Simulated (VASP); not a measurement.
# TlCl (Fm-3m) in VASP: further runs, part 3 of 3

VASP 6.6.1.

## (5) G0W0 quasiparticle levels, PBE

Contents of POSCAR:

```
TlCl
1.0
    0.0000000000      3.2195507644      3.2195507644
    3.2195507644      0.0000000000      3.2195507644
    3.2195507644      3.2195507644      0.0000000000
Tl Cl
1 1
Direct
    0.0000000000      0.0000000000      0.0000000000
    0.5000000000      0.5000000000      0.5000000000
```

Contents of INCAR.step1:

```
SYSTEM = TlCl
ALGO = Normal
EDIFF = 1E-8
ENCUT = 500
GGA = PE
ISMEAR = 0
LASPH = .TRUE.
LCHARG = .FALSE.
LREAL = .FALSE.
LWAVE = .TRUE.
NELM = 80
PREC = Accurate
SIGMA = 0.01
```

Contents of INCAR.step2:

```
SYSTEM = TlCl
ALGO = Exact
EDIFF = 1E-8
ENCUT = 500
GGA = PE
ISMEAR = 0
ISTART = 1
LASPH = .TRUE.
LCHARG = .FALSE.
LOPTICS = .TRUE.
LREAL = .FALSE.
LWAVE = .TRUE.
NBANDS = 235
NELM = 1
PREC = Accurate
SIGMA = 0.01
```

Contents of INCAR.step3:

```
SYSTEM = TlCl
ALGO = EVGW0
EDIFF = 1E-8
ENCUT = 500
ENCUTGW = 100
GGA = PE
ISMEAR = 0
ISTART = 1
LASPH = .TRUE.
LCHARG = .FALSE.
LREAL = .FALSE.
LWAVE = .FALSE.
NBANDS = 235
NBANDSGW = 19
NELMGW = 1
NOMEGA = 48
PREC = Accurate
PRECFOCK = Fast
SIGMA = 0.01
```

Contents of KPOINTS:

```
k-points
0
G
  4 4 4
  0 0 0
```

Potentials or basis: VASP PAW PBE potentials, release 64 (Tl_d_GW, Cl_GW).

Launch:

```
cat potpaw_PBE.64/Tl_d_GW/POTCAR potpaw_PBE.64/Cl_GW/POTCAR > POTCAR
cp INCAR.step1 INCAR
mpirun -np 1 vasp_std > vasp.out
cp INCAR.step2 INCAR
mpirun -np 1 vasp_std > vasp.out
cp INCAR.step3 INCAR
mpirun -np 1 vasp_std > vasp.out
```

OUTCAR:

```text
SYSTEM = TlCl
   EDIFF = 1E-8
   ENCUT = 500
   ENCUTGW = 100
   GGA = PE
   ISMEAR = 0
   ISTART = 1
   LASPH = .TRUE.
   LREAL = .FALSE.
   NELMGW = 1
   PREC = Accurate
   PRECFOCK = Fast

 ion  position               nearest neighbor table
   1  0.000  0.000  0.000-
   2  0.500  0.500  0.500-

  LATTYP: Found a face centered cubic cell.
 ALAT       =     6.4391015288

  Lattice vectors:

 A1 = (   0.0000000000,   3.2195507644,   3.2195507644)
 A2 = (   3.2195507644,   0.0000000000,   3.2195507644)
 A3 = (   3.2195507644,   3.2195507644,   0.0000000000)

Analysis of symmetry for initial positions (statically):
=====================================================================
 Subroutine PRICEL returns:
 Original cell was already a primitive cell.

 Routine SETGRP: Setting up the symmetry group for a
 face centered cubic supercell.

 Subroutine GETGRP returns: Found 48 space group operations
[... 118 lines left out ...]
   IMIX   =      4    mixing-type and parameters
     AMIX     =   0.40;   BMIX     =  1.00
     AMIX_MAG =   1.60;   BMIX_MAG =  1.00
  volume/ion in A,a.u.               =      33.37       225.21
  Fermi-wavevector in a.u.,A,eV,Ry     =   1.130864  2.137023 17.399862  1.278854
  Thomas-Fermi vector in A             =   2.267562
   LORBIT       =      0    0 simple, 1 ext, 2 COOP (PROOUT), +10 PAW based schemes
   GGA     = PE    functional components
   LHFCALC =     T    Hartree Fock is set to
   PRECFOCK=fast      Normal, Fast or Accurate (Low or Medium for compatibility)
   ENCUT4O =  -1.0   cutoff for four orbital integrals eV
   NKREDX  =     1    reduce k-point grid by
   NKREDY  =     1    reduce k-point grid by
   NKREDZ  =     1    reduce k-point grid by
   AEXX    =    1.0000 exact exchange contribution
   HFSCREEN=    0.0000 screening length (either q_TF or 0.3 A-1)
   HFSCREENC=   0.0000 screening length for correlation (either q_TF or 0.3 A-1)
   ENCUTFOCK=  -1.0 apply spherical cutoff to Coloumb kernel
   IVDW    =     0    specifies the selected vdW correction
   LEPSILON=     F    determine dielectric tensor
   LRPA    =     F    only Hartree local field effects (RPA)
   LRPAFORCE           =     F    calculate RPA forces
   ENCUTGW             = 100.0    cutoff for response function in eV
   ENCUTGWSOFT         =  80.0    soft cutoff for Coulomb kernel in GW response function in eV
   ENCUTLF             =  -1.0    cutoff for local field effects
   NELMGW              =     1    number of iterations in solving QP/BSE equation
   NELMHF              =     1    number of iterations in the inner HF iteration
   NKREDLFX            =     1    NKREDLFY  =   1   NKREDLFZ  =   1
 non-spin polarized calculation
 Gauss-broadening in eV      SIGMA  =   0.01
  energy-cutoff  :      500.00
  volume of cell :       66.74
 maximum number of plane-waves:      1708
 NGX is ok and might be reduce to    36
  NGX = 18; NGY = 18; NGZ = 18
   NGX = 17   NGY = 17   NGZ = 17
 maximum number of plane-waves:       169
 NGX is ok and might be reduce to    18

 QP shifts <psi_nk| G(iteration)W_0 |psi_nk>: iteration 1
 for sc-GW calculations column KS-energies equals QP-energies in previous step
 and V_xc(KS)=  KS-energies - (<T + V_ion + V_H > + <T+V_H+V_ion>^1  + <V_x>^1)

 k-point   1 :       0.0000    0.0000    0.0000
  band No.  KS-energies  QP-energies   sigma(KS)   V_xc(KS)     V^pw_x(r,r')   Z            occupation Imag(sigma)

      1    -125.0790    -138.3632     -28.3227     -11.8240     -34.7113       0.8052       2.0000       1.2411
      2     -13.7631     -15.3398     -17.1003     -14.9752     -24.0942       0.7420       2.0000       2.4874
      3      -9.7060     -13.1602     -20.5153     -16.3151     -23.7980       0.8224       2.0000       0.7582
      4      -9.7060     -13.1602     -20.5153     -16.3151     -23.7980       0.8224       2.0000       0.7582
      5      -9.7060     -13.1602     -20.5153     -16.3151     -23.7980       0.8224       2.0000       0.7582
      6      -9.6836     -13.1426     -20.5612     -16.3565     -23.8867       0.8227       2.0000       0.7711
[... 159 lines left out ...]
      5      -9.6923     -13.1511     -20.5334     -16.3315     -23.8357       0.8232       2.0000       0.7675
      6      -9.6501     -13.1111     -20.6090     -16.4088     -23.8955       0.8240       2.0000       0.7543
[... 11 lines left out ...]
     18      13.3286      14.8512      -8.2727     -10.0658      -4.1961       0.8492       0.0000      -0.8452
     19      13.7060      15.2381      -8.6526     -10.4318      -4.5349       0.8611       0.0000      -0.8635
```

OUTCAR.step1:

```text
SYSTEM = TlCl
   EDIFF = 1E-8
   ENCUT = 500
   GGA = PE
   ISMEAR = 0
   LASPH = .TRUE.
   LREAL = .FALSE.
[... 347 lines left out ...]
      0.00000      0.00000      0.00000        -0.000000      0.000000     -0.000000
      3.21955      3.21955      3.21955         0.000000     -0.000000      0.000000
 -----------------------------------------------------------------------------------
    total drift:                                0.000000      0.000000      0.000000

  FREE ENERGIE OF THE ION-ELECTRON SYSTEM (eV)
  ---------------------------------------------------
  free  energy   TOTEN  =        -6.0984655100 eV

  energy  without entropy=       -6.0984655100  energy(sigma->0) =       -6.09846551
```

OUTCAR.step2:

```text
SYSTEM = TlCl
   EDIFF = 1E-8
   ENCUT = 500
   GGA = PE
[... 747 lines left out ...]
  --------------------------------------------------------------------------------------------------------------
     0.00000     5.06121     5.06121     5.06121     0.00000     0.00000    -0.00000
     3.01608     6.41851     6.41851     6.41851    -0.00000    -0.00000    -0.00000
     6.03216     0.75460     0.75460     0.75460    -0.00000    -0.00000     0.00000
     9.04825     1.30397     1.30397     1.30397     0.00000    -0.00000    -0.00000
    12.06433     0.44866     0.44866     0.44866    -0.00000    -0.00000    -0.00000
    15.08041    -0.46799    -0.46799    -0.46799    -0.00000    -0.00000     0.00000
[... 92 lines left out ...]
   295.57606     0.99326     0.99326     0.99326     0.00000    -0.00000    -0.00000
   298.59214     0.99341     0.99341     0.99341     0.00000    -0.00000    -0.00000
```

It took 12 min on 1 thread of Intel Xeon Platinum 8488C (Sapphire Rapids), shared host; peak memory 0.83 GiB.

What came out:

- Band gap on the k mesh, mean-field level: 2.42 eV, direct
- Quasiparticle gap: 4.27 eV
- Least direct quasiparticle gap: 4.27 eV

Mean-field levels at points of the mesh, in eV from the valence-band top:
```csv
k point,band 8,band 9,band 10,band 11,band 12,band 13,band 14,band 15
"(0.00, 0.00, 0.00)",-4.01,-1.83,-1.83,-1.83,6.91,6.91,6.91,8.92
"(0.50, 0.00, 0.00)",-5.00,-1.66,-1.66,0.00,2.42,4.77,4.77,9.45
"(0.50, 0.50, 0.00)",-3.52,-3.03,-2.28,-2.28,5.01,6.24,6.24,6.52
```

Caveat: the k mesh is coarse (spacing up to 0.42 Å⁻¹), so the values aren't converged; screening cutoff and mesh are small and nothing is extrapolated, so the quasiparticle values aren't converged; spin-orbit coupling is left out, which as a rule narrows the gap of such compounds by several tenths of an eV. A k mesh can miss the band edges.

A closer look at the VASP input:

The output of the VASP run above holds a warning:

```
Automatic setting of frequency mesh for GW failed. Frequency mesh
properly not suitable for determining QP energies. Consider
increasing number of kpoints.
```

The frequency grid, with NOMEGA = 48 and OMEGAMAX left to VASP, is too coarse for a Kohn–Sham gap of 2.42 eV. The warning speaks of k-points, but it appears when OMEGAMAX/NOMEGA is more than about half the Kohn–Sham gap, and a denser frequency grid ends it on the same k mesh.

So the calculation was run again with these lines in the INCAR, all else as before:

```
NOMEGA = 96
OMEGAMAX = 30
```

The warning no longer appears. A third run, with NOMEGA = 192, tests whether that is enough.

|  | first run | second run | third run |
| --- | --- | --- | --- |
| quasiparticle gap (eV) | 4.27 | 3.65 | 3.64 |

The coarse grid made the gap 0.62 eV wider than the second run's. Refining further moves it by only 0.01 eV, so about 3.64 eV is the value to keep from these settings. The k mesh, the bands and the response cutoff are unchanged, so this says nothing about their convergence.

All runs used VASP 6.6.1, the later ones in a build with local bug fixes that don't change this comparison. The second took 11 min on one core of an Intel Xeon Platinum 8375C, on a shared host.
